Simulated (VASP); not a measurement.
A run of VASP 6.6.1 is set up as follows.

Contents of POSCAR:

```
TiO2
1.0
    4.5940000000      0.0000000000      0.0000000000
    0.0000000000      4.5940000000      0.0000000000
    0.0000000000      0.0000000000      2.9590000000
Ti O
2 4
Direct
    0.0000000000      0.0000000000      0.0000000000
    0.5000000000      0.5000000000      0.5000000000
    0.3048000000      0.3048000000      0.0000000000
    0.6952000000      0.6952000000      0.0000000000
    0.8048000000      0.1952000000      0.5000000000
    0.1952000000      0.8048000000      0.5000000000
```

Contents of INCAR.step1:

```
  PREC = Accurate
  ENCUT = 500
  EDIFF = 1E-8
  ISMEAR = 0
  SIGMA = 0.01
  LREAL = False
  LASPH = True
  NELM = 100
  ALGO = Normal
  LWAVE = True
  LCHARG = False
  GGA = PE
```

File INCAR.step2:

```
  PREC = Accurate
  ENCUT = 500
  EDIFF = 1E-8
  ISMEAR = 0
  SIGMA = 0.01
  LREAL = False
  LASPH = True
  NELM = 1
  ALGO = Exact
  LWAVE = True
  LCHARG = False
  GGA = PE
  NBANDS = 210
  LOPTICS = True
  ISTART = 1
```

Contents of INCAR.step3:

```
  PREC = Accurate
  ENCUT = 500
  EDIFF = 1E-8
  ISMEAR = 0
  SIGMA = 0.01
  LREAL = False
  LASPH = True
  ALGO = EVGW0
  LWAVE = False
  LCHARG = False
  GGA = PE
  NELMGW = 1
  NBANDS = 210
  ENCUTGW = 100.0
  NOMEGA = 48
  PRECFOCK = Fast
  ISTART = 1
  NBANDSGW = 32
```

KPOINTS

```
regular mesh
0
Gamma
  2 2 2
```

Potentials or basis: VASP PAW PBE potentials, release 64 (Ti_sv_GW, O_GW).

Command:

```bash
$ cat potpaw_PBE.64/Ti_sv_GW/POTCAR potpaw_PBE.64/O_GW/POTCAR > POTCAR
$ cp INCAR.step1 INCAR
$ mpirun -np 1 vasp_std > vasp.out
$ cp INCAR.step2 INCAR
$ mpirun -np 1 vasp_std > vasp.out
$ cp INCAR.step3 INCAR
$ mpirun -np 1 vasp_std > vasp.out
```

**Question.** Estimate the quasiparticle gap.

**Answer.** 3.11 eV.

**Question.** Predict the least direct quasiparticle gap.

**Answer.** 3.20 eV.

**Question.** Estimate the least direct gap of the starting levels on the mesh.

**Answer.** 1.69 eV.

**Question.** What does it give for the band gap of the starting levels on the mesh?

**Answer.** 1.69 eV.

Caveat: the k points lie up to 1.06 Å⁻¹ apart; screening cutoff and mesh are small and nothing is extrapolated, so the quasiparticle values aren't converged.

The VASP run behind this (6 atoms in its input) took 6.1 min of wall time on one MPI rank of Intel Xeon 8259CL. The host was shared with other jobs, which can slow a run.

A second look at the settings:

There is a warning in the output of the VASP run above:

```
Automatic setting of frequency mesh for GW failed. Frequency mesh
properly not suitable for determining QP energies. Consider
increasing number of kpoints.
```

The frequency grid, with NOMEGA = 48 and OMEGAMAX left to VASP, is too coarse for a Kohn–Sham gap of 1.69 eV. The warning speaks of k-points, but it appears when OMEGAMAX/NOMEGA is more than about half the Kohn–Sham gap, and a denser frequency grid ends it on the same k mesh.

So the calculation was run again with these lines in the INCAR, all else as before:

```
NOMEGA = 96
OMEGAMAX = 30
```

The warning no longer appears. A third run, with NOMEGA = 192, tests whether that is enough.

|  | first run | second run | third run |
| --- | --- | --- | --- |
| quasiparticle gap (eV) | 3.11 | 2.89 | 2.87 |
| least direct quasiparticle gap (eV) | 3.20 | 2.97 | 2.96 |

The coarse grid made the gap 0.22 eV wider than the second run's. Refining further moves it by only 0.02 eV, so about 2.87 eV is the value to keep from these settings. The k mesh, the bands and the response cutoff are unchanged, so this says nothing about their convergence.

All runs used VASP 6.6.1, the later ones in a build with local bug fixes that don't change this comparison. The second took 157 s on one core of an Intel Xeon 6975P-C, on a shared host.
